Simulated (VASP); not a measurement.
# Si (Fd-3m) in VASP: further runs, part 2 of 2

VASP 6.6.1. Earlier steps stand in the parts before.

### Step 3. G0W0 quasiparticle levels, PBE

Contents of POSCAR:

```
Si
1.0
    0.0000000000      2.7155000000      2.7155000000
    2.7155000000      0.0000000000      2.7155000000
    2.7155000000      2.7155000000      0.0000000000
Si
2
Direct
    0.0000000000      0.0000000000      0.0000000000
    0.2500000000      0.2500000000      0.2500000000
```

Contents of INCAR.step1:

```
ALGO     = Normal         # electronic algorithm
EDIFF    = 1E-8           # SCF threshold, eV
ENCUT    = 500            # plane-wave cutoff, eV
GGA      = PE             # functional
ISMEAR   = 0              # smearing method
LASPH    = T              # aspherical terms in the spheres
LCHARG   = F              # write CHGCAR
LREAL    = F              # projectors in reciprocal space
LWAVE    = T              # write WAVECAR
NELM     = 60             # most SCF steps
PREC     = Accurate       # precision mode
SIGMA    = 0.01           # smearing width, eV
```

Contents of INCAR.step2:

```
ALGO     = Exact          # electronic algorithm
EDIFF    = 1E-8           # SCF threshold, eV
ENCUT    = 500            # plane-wave cutoff, eV
GGA      = PE             # functional
ISMEAR   = 0              # smearing method
ISTART   = 1            
LASPH    = T              # aspherical terms in the spheres
LCHARG   = F              # write CHGCAR
LOPTICS  = T              # frequency-dependent dielectric function
LREAL    = F              # projectors in reciprocal space
LWAVE    = T              # write WAVECAR
NBANDS   = 34             # bands
NELM     = 1              # most SCF steps
PREC     = Accurate       # precision mode
SIGMA    = 0.01           # smearing width, eV
```

Contents of INCAR.step3:

```
ALGO     = EVGW0          # electronic algorithm
EDIFF    = 1E-8           # SCF threshold, eV
ENCUT    = 500            # plane-wave cutoff, eV
ENCUTGW  = 100.0          # cutoff of the response function
GGA      = PE             # functional
ISMEAR   = 0              # smearing method
ISTART   = 1            
LASPH    = T              # aspherical terms in the spheres
LCHARG   = F              # write CHGCAR
LREAL    = F              # projectors in reciprocal space
LWAVE    = F              # write WAVECAR
NBANDS   = 34             # bands
NBANDSGW = 12           
NELMGW   = 1            
NOMEGA   = 48             # frequency points
PREC     = Accurate       # precision mode
PRECFOCK = Fast         
SIGMA    = 0.01           # smearing width, eV
```

Contents of KPOINTS:

```
k-points
0
Gamma
  2 2 2
```

Potentials or basis: VASP PAW PBE potentials, release 64 (Si_GW).

The run is started by

```bash
> cat potpaw_PBE.64/Si_GW/POTCAR > POTCAR
> cp INCAR.step1 INCAR
> mpirun -np 1 vasp_std > vasp.out
> cp INCAR.step2 INCAR
> mpirun -np 1 vasp_std > vasp.out
> cp INCAR.step3 INCAR
> mpirun -np 1 vasp_std > vasp.out
```

OUTCAR:

```text
EDIFF = 1E-8
   ENCUT = 500
   ENCUTGW = 100.0
   GGA = PE
   ISMEAR = 0
   ISTART = 1
   LASPH = T
   LREAL = F
   NELMGW = 1
   PREC = Accurate
   PRECFOCK = Fast

 ion  position               nearest neighbor table
   1  0.000  0.000  0.000-   2 2.35   2 2.35   2 2.35   2 2.35
   2  0.250  0.250  0.250-   1 2.35   1 2.35   1 2.35   1 2.35

  LATTYP: Found a face centered cubic cell.
 ALAT       =     5.4310000000

  Lattice vectors:

 A1 = (   0.0000000000,   2.7155000000,   2.7155000000)
 A2 = (   2.7155000000,   0.0000000000,   2.7155000000)
 A3 = (   2.7155000000,   2.7155000000,   0.0000000000)

Analysis of symmetry for initial positions (statically):
=====================================================================
 Subroutine PRICEL returns:
 Original cell was already a primitive cell.

 Routine SETGRP: Setting up the symmetry group for a
 face centered cubic supercell.

 Subroutine GETGRP returns: Found 48 space group operations
 (whereof 24 operations were pure point group operations)
 out of a pool of 48 trial point group operations.

The static configuration has the point symmetry T_d .
 The point group associated with its full space group is O_h .

Analysis of symmetry for dynamics (positions and initial velocities):
=====================================================================
 Subroutine PRICEL returns:
 Original cell was already a primitive cell.

 Routine SETGRP: Setting up the symmetry group for a
 face centered cubic supercell.

 Subroutine GETGRP returns: Found 48 space group operations
 (whereof 24 operations were pure point group operations)
 out of a pool of 48 trial point group operations.

The dynamic configuration has the point symmetry T_d .
 The point group associated with its full space group is O_h .

 Subroutine INISYM returns: Found 48 space group operations
 (whereof 24 operations are pure point group operations),
 and found     1 'primitive' translations

----------------------------------------------------------------------------------------

                                     Primitive cell

  volume of cell :      40.0479

  direct lattice vectors                    reciprocal lattice vectors
     0.000000000  2.715500000  2.715500000    -0.184128153  0.184128153  0.184128153
     2.715500000  0.000000000  2.715500000     0.184128153 -0.184128153  0.184128153
     2.715500000  2.715500000  0.000000000     0.184128153  0.184128153 -0.184128153

  length of vectors
     3.840296929  3.840296929  3.840296929     0.318919316  0.318919316  0.318919316

  position of ions in fractional coordinates (direct lattice)
     0.000000000  0.000000000  0.000000000
     0.250000000  0.250000000  0.250000000

  ion indices of the primitive-cell ions
   primitive index   ion index
                 1           1
                 2           2

----------------------------------------------------------------------------------------

 KPOINTS: k-points

Automatic generation of k-mesh.
 Grid dimensions read from file:
 generate k-points for:    2    2    2

 Generating k-lattice:

  Cartesian coordinates                     Fractional coordinates (reciprocal lattice)
    -0.092064077  0.092064077  0.092064077     0.500000000  0.000000000  0.000000000
     0.092064077 -0.092064077  0.092064077     0.000000000  0.500000000  0.000000000
     0.092064077  0.092064077 -0.092064077     0.000000000  0.000000000  0.500000000

  Length of vectors
     0.159459658  0.159459658  0.159459658

  Shift w.r.t. Gamma in fractional coordinates (k-lattice)
     0.000000000  0.000000000  0.000000000

 Subroutine IBZKPT returns following result:
 ===========================================

 Found      3 irreducible k-points:

 Following reciprocal coordinates:
            Coordinates               Weight
  0.000000  0.000000  0.000000      1.000000
  0.500000  0.000000  0.000000      4.000000
  0.500000  0.500000  0.000000      3.000000
   k-points           NKPTS =      3   k-points in BZ     NKDIM =      8   number of bands    NBANDS=     34
   number of dos      NEDOS =    301   number of ions     NIONS =      2
   total plane-waves  NPLWV =  21952
   dimension x,y,z NGX =    28 NGY =   28 NGZ =   28
   dimension x,y,z NGXF=    56 NGYF=   56 NGZF=   56
   ions per type =               2
   NGX,Y,Z   is equivalent  to a cutoff of  12.12, 12.12, 12.12 a.u.
   NGXF,Y,Z  is equivalent  to a cutoff of  24.24, 24.24, 24.24 a.u.
 SYSTEM =  unknown system
   PREC   = accura    normal or accurate (medium, high low for compatibility)
   ISTART =      1    job   : 0-new  1-cont  2-samecut
   ICHARG =      0    charge: 1-file 2-atom 10-const
   ISPIN  =      1    spin polarized calculation?
   LNONCOLLINEAR =      F non collinear calculations
   LSORBIT =      F    spin-orbit coupling
   LASPH  =      T    aspherical Exc in radial PAW
   ENCUT  =  500.0 eV  36.75 Ry    6.06 a.u.   7.00  7.00  7.00*2*pi/ulx,y,z
   NELM   =     60;   NELMIN=  2; NELMDL=  0     # of ELM steps
   EDIFF  = 0.1E-07   stopping-criterion for ELM
   LREAL  =      F    real-space projection
   EDIFFG = 0.1E-06   stopping-criterion for IOM
   NSW    =      0    number of steps for IOM
   IBRION =     -1    ionic relax: 0-MD 1-quasi-New 2-CG
   NFREE  =      0    steps in history (QN), initial steepest desc. (CG)
   ISIF   =      0    stress and relaxation
   ISYM   =      3    0-nonsym 1-usesym 2-fastsym
   POTIM  = 0.5000    time-step for ionic-motion
   TEBEG  =    0.0;   TEEND  =   0.0 temperature during run
   PSTRESS=    0.0 pullay stress
   NELECT =       8.0000    total number of electrons
   NUPDOWN=      -1.0000    fix difference up-down
   EMIN   =  10.00;   EMAX   =-10.00  energy-range for DOS
   EFERMI =   0.00;   METHOD = LEGACY
   ISMEAR =     0;   SIGMA  =   0.01  broadening in eV -4-tet -1-fermi 0-gaus
   EFERMI_NEDOS =   21; number of points for ismear=-14 and -15
   IALGO  =     38    algorithm
   IMIX   =      4    mixing-type and parameters
     AMIX     =   0.40;   BMIX     =  1.00
     AMIX_MAG =   1.60;   BMIX_MAG =  1.00
  volume/ion in A,a.u.               =      20.02       135.13
  Fermi-wavevector in a.u.,A,eV,Ry     =   0.956999  1.808467 12.460868  0.915848
  Thomas-Fermi vector in A             =   2.085978
   LORBIT       =      0    0 simple, 1 ext, 2 COOP (PROOUT), +10 PAW based schemes
   GGA     = PE    functional components
   LHFCALC =     T    Hartree Fock is set to
   PRECFOCK=fast      Normal, Fast or Accurate (Low or Medium for compatibility)
   ENCUT4O =  -1.0   cutoff for four orbital integrals eV
   NKREDX  =     1    reduce k-point grid by
   NKREDY  =     1    reduce k-point grid by
   NKREDZ  =     1    reduce k-point grid by
   AEXX    =    1.0000 exact exchange contribution
   HFSCREEN=    0.0000 screening length (either q_TF or 0.3 A-1)
   HFSCREENC=   0.0000 screening length for correlation (either q_TF or 0.3 A-1)
   ENCUTFOCK=  -1.0 apply spherical cutoff to Coloumb kernel
   IVDW    =     0    specifies the selected vdW correction
   LEPSILON=     F    determine dielectric tensor
   LRPA    =     F    only Hartree local field effects (RPA)
   LRPAFORCE           =     F    calculate RPA forces
   ENCUTGW             = 100.0    cutoff for response function in eV
   ENCUTGWSOFT         =  80.0    soft cutoff for Coulomb kernel in GW response function in eV
   ENCUTLF             =  -1.0    cutoff for local field effects
   NELMGW              =     1    number of iterations in solving QP/BSE equation
   NELMHF              =     1    number of iterations in the inner HF iteration
   NKREDLFX            =     1    NKREDLFY  =   1   NKREDLFZ  =   1
 non-spin polarized calculation
 Gauss-broadening in eV      SIGMA  =   0.01
  energy-cutoff  :      500.00
  volume of cell :       40.05
 maximum number of plane-waves:      1034
 NGX is ok and might be reduce to    28
  NGX = 16; NGY = 16; NGZ = 16
   NGX = 13   NGY = 13   NGZ = 13
 maximum number of plane-waves:        92
 NGX is ok and might be reduce to    14

 QP shifts <psi_nk| G(iteration)W_0 |psi_nk>: iteration 1
 for sc-GW calculations column KS-energies equals QP-energies in previous step
 and V_xc(KS)=  KS-energies - (<T + V_ion + V_H > + <T+V_H+V_ion>^1  + <V_x>^1)

 k-point   1 :       0.0000    0.0000    0.0000
  band No.  KS-energies  QP-energies   sigma(KS)   V_xc(KS)     V^pw_x(r,r')   Z            occupation Imag(sigma)

      1      -6.2523      -6.5168     -10.8028     -10.4223     -17.3022       0.6950       2.0000       1.1639
      2       5.7662       5.5407     -11.7785     -11.5012     -14.4069       0.8132       2.0000       0.1043
      3       5.7662       5.5407     -11.7785     -11.5012     -14.4069       0.8132       2.0000       0.1043
      4       5.7662       5.5407     -11.7785     -11.5012     -14.4069       0.8132       2.0000       0.1043
      5       8.2067       8.6264      -9.5075     -10.0346      -4.8654       0.7963       0.0000      -0.0701
      6       8.2067       8.6264      -9.5075     -10.0346      -4.8654       0.7963       0.0000      -0.0701
      7       8.2067       8.6264      -9.5075     -10.0346      -4.8654       0.7963       0.0000      -0.0701
      8       9.1468       9.7874     -10.2002     -10.9915      -4.9592       0.8095       0.0000      -0.1691
      9      13.3439      14.0770      -9.0817      -9.9966      -4.0787       0.8014       0.0000      -0.1466
     10      13.3439      14.0770      -9.0817      -9.9966      -4.0787       0.8014       0.0000      -0.1466
     11      13.7197      13.4780      -7.6711      -7.3707      -2.3010       0.8046       0.0000      -0.2916
     12      16.8538      16.8689      -8.0654      -8.0838      -2.0004       0.8247       0.0000      -0.6319
[... 20 lines left out ...]
      1      -2.0869      -2.5089     -11.4056     -10.8767     -15.9723       0.7981       2.0000       0.5770
      2      -2.0869      -2.5089     -11.4056     -10.8767     -15.9723       0.7981       2.0000       0.5770
      3       2.8486       2.5487     -11.0305     -10.6595     -14.0058       0.8083       2.0000       0.1716
      4       2.8486       2.5487     -11.0305     -10.6595     -14.0058       0.8083       2.0000       0.1716
      5       6.3629       6.5277      -8.5921      -8.7948      -4.1873       0.8132       0.0000      -0.0464
      6       6.3629       6.5277      -8.5921      -8.7948      -4.1873       0.8132       0.0000      -0.0464
      7      15.8158      16.5708      -9.7283     -10.7100      -3.6953       0.7691       0.0000      -0.4506
      8      15.8158      16.5708      -9.7283     -10.7100      -3.6953       0.7691       0.0000      -0.4506
      9      16.7051      17.4115      -9.6712     -10.5429      -4.2516       0.8103       0.0000      -0.3943
     10      16.7051      17.4115      -9.6712     -10.5429      -4.2516       0.8103       0.0000      -0.3943
     11      18.1509      18.9075      -9.2205     -10.1130      -3.3531       0.8477       0.0000      -0.5966
     12      18.1509      18.9075      -9.2205     -10.1130      -3.3531       0.8477       0.0000      -0.5966
```

It took 23 s on 1 thread of Intel Xeon 8259CL, shared host; peak memory 0.24 GiB.

Results:

- Band gap on the k mesh, mean-field level: 0.60 eV, indirect (least direct gap 2.44 eV)
- Quasiparticle gap: 0.99 eV
- Least direct quasiparticle gap: 3.09 eV

Mean-field levels at points of the mesh, in eV from the valence-band top:
```
           k point  band 1  band 2  band 3  band 4  band 5  band 6  band 7  band 8
(0.00, 0.00, 0.00)  -12.02    0.00    0.00    0.00    2.44    2.44    2.44    3.38
(0.50, 0.00, 0.00)   -9.67   -7.04   -1.23   -1.23    1.49    3.20    3.20    7.64
(0.50, 0.50, 0.00)   -7.85   -7.85   -2.92   -2.92    0.60    0.60   10.05   10.05
```

Caveat: the k points lie up to 1.00 Å⁻¹ apart; screening cutoff and mesh are small and nothing is extrapolated, so the quasiparticle values aren't converged. A k mesh can miss the band edges.

A closer look at the VASP input:

The output of one of the VASP runs behind these results (Si, GW on PBE, 2×2×2 mesh) holds a warning:

```
Automatic setting of frequency mesh for GW failed. Frequency mesh
properly not suitable for determining QP energies. Consider
increasing number of kpoints.
```

The frequency grid, with NOMEGA = 48 and OMEGAMAX left to VASP, is too coarse for a Kohn–Sham gap of 0.60 eV. The warning speaks of k-points, but it appears when OMEGAMAX/NOMEGA is more than about half the Kohn–Sham gap, and a denser frequency grid ends it on the same k mesh.

The run was repeated with these lines in the INCAR, all else as before:

```
NOMEGA = 112
OMEGAMAX = 30
```

The warning no longer appears. A third run, with NOMEGA = 208, tests whether that is enough.

|  | first run | second run | third run |
| --- | --- | --- | --- |
| quasiparticle gap (eV) | 0.99 | 0.96 | 0.93 |
| least direct quasiparticle gap (eV) | 3.09 | 3.11 | 3.07 |

The gap is not yet settled: the two finer grids differ by 0.03 eV. VASP's default broadening (CSHIFT) shrinks with the grid's spacing, so finer grids also sharpen the poles, and the three values, 0.93 to 0.99 eV, show the uncertainty from this source. The k mesh, the bands and the response cutoff are unchanged, so this says nothing about their convergence.

All runs used VASP 6.6.1, the later ones in a build with local bug fixes that don't change this comparison. The second took 21 s on one core of an Intel Xeon Platinum 8375C, on a shared host.
